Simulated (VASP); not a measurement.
Write the native input for VASP 6.6.1 that does the following.

* Task: relaxation of cell and atoms
* Functional: PBE
* Potentials or basis: VASP PAW PBE potentials, release 64 (Al, P)
* Cutoff: 600 eV
* k mesh: 4 × 4 × 4
* Occupations: gaussian, width 0.1 eV
* Spin: no spin polarisation
* Dipole correction: no
* Further INCAR settings: ALGO = Normal; EDIFF = 1e-06; IBRION = 2; EDIFFG = -0.04; NSW = 90; ISIF = 3

The structure of Al4P lies in POSCAR:

```
Al4P
1.0
   -2.7104683300      2.7104683300      3.0444492600
    2.7104683300     -2.7104683300      3.0444492600
    2.7104683300      2.7104683300     -3.0444492600
Al P
4 1
Direct
    0.2674547900      0.2674547900      0.5349095900
    0.7325452100      0.7325452100      0.4650904100
    0.2674547900      0.7325452100      0.0000000000
    0.7325452100      0.2674547900      0.0000000000
    0.0000000000      0.0000000000      0.0000000000
```

The input as run:

INCAR

```
SYSTEM = Al4P
ALGO     = Normal         ! electronic algorithm
EDIFF    = 1E-6           ! SCF threshold, eV
EDIFFG   = -0.04          ! ionic threshold
ENCUT    = 600            ! plane-wave cutoff, eV
GGA      = PE             ! functional
IBRION   = 2              ! ionic algorithm
ISIF     = 3              ! what is computed and relaxed
ISMEAR   = 0              ! smearing method
LASPH    = .TRUE.         ! aspherical terms in the spheres
LCHARG   = .FALSE.        ! write CHGCAR
LREAL    = .FALSE.        ! projectors in reciprocal space
LWAVE    = .FALSE.        ! write WAVECAR
NELM     = 60             ! most SCF steps
NSW      = 90             ! ionic steps
PREC     = Accurate       ! precision mode
SIGMA    = 0.1            ! smearing width, eV
```

KPOINTS

```
k-points
0
G
  4 4 4
  0 0 0
```

Potentials or basis: VASP PAW PBE potentials, release 64 (Al, P).

Command:

```bash
$ cat potpaw_PBE.64/Al/POTCAR potpaw_PBE.64/P/POTCAR > POTCAR
$ mpirun -np 1 vasp_std > vasp.out
```

Results of the run:

The relaxed volume is 20.91 Å³/atom. The relaxed cell is a = 5.144 Å, b = 5.144 Å, c = 5.144 Å, α = 107.83°, β = 107.83°, γ = 112.81° and the space group after relaxing (to 0.05 Å) is I4/mmm (No. 139). The energy gained by relaxing is 531.1 meV/atom. The ionic steps are 9 and the pressure after relaxing is 0.0 GPa. The largest force after relaxing is 0.020 eV/Å.

Caveat: the k points lie up to 0.38 Å⁻¹ apart in the final cell; the volume moved by over 15 % at a fixed basis, so the end points are rough.

Wall time 51 s on 1 thread of Intel(R) Xeon(R) 6975P-C (Granite Rapids) (shared host), peak memory 0.23 GiB.

A closer look at the VASP input:

The output of the VASP run above holds a warning:

```
Your highest band is occupied at some k-points! Unless you are
performing a calculation for an insulator or semiconductor, without
unoccupied bands, you have included TOO FEW BANDS!! Please increase
the parameter NBANDS in file INCAR to ensure that the highest band
is unoccupied at all k-points. It is always recommended to include
a few unoccupied bands to accelerate the convergence of
molecular-dynamics runs (even for insulators or semiconductors),
since the presence of unoccupied bands improves wavefunction
prediction and helps to suppress 'band-crossings'.
```

With 12 bands the highest one wasn't always empty. A run without an empty band can't tell whether further states should be occupied, and if they should, its results are off.

So the calculation was run again with this line in the INCAR, all else as before:

```
NBANDS = 18
```

The warning no longer appears.

|  | first run | second run |
| --- | --- | --- |
| relaxed volume per atom (Å³) | 20.91 | 20.91 |
| relaxed length of the first cell vector (Å) | 5.144 | 5.144 |

Here the values hardly move, which could only be known by checking.

Both runs used VASP 6.6.1, the later one in a build with local bug fixes. The second took 75 s on one core of an Intel Xeon 6975P-C, on a shared host.
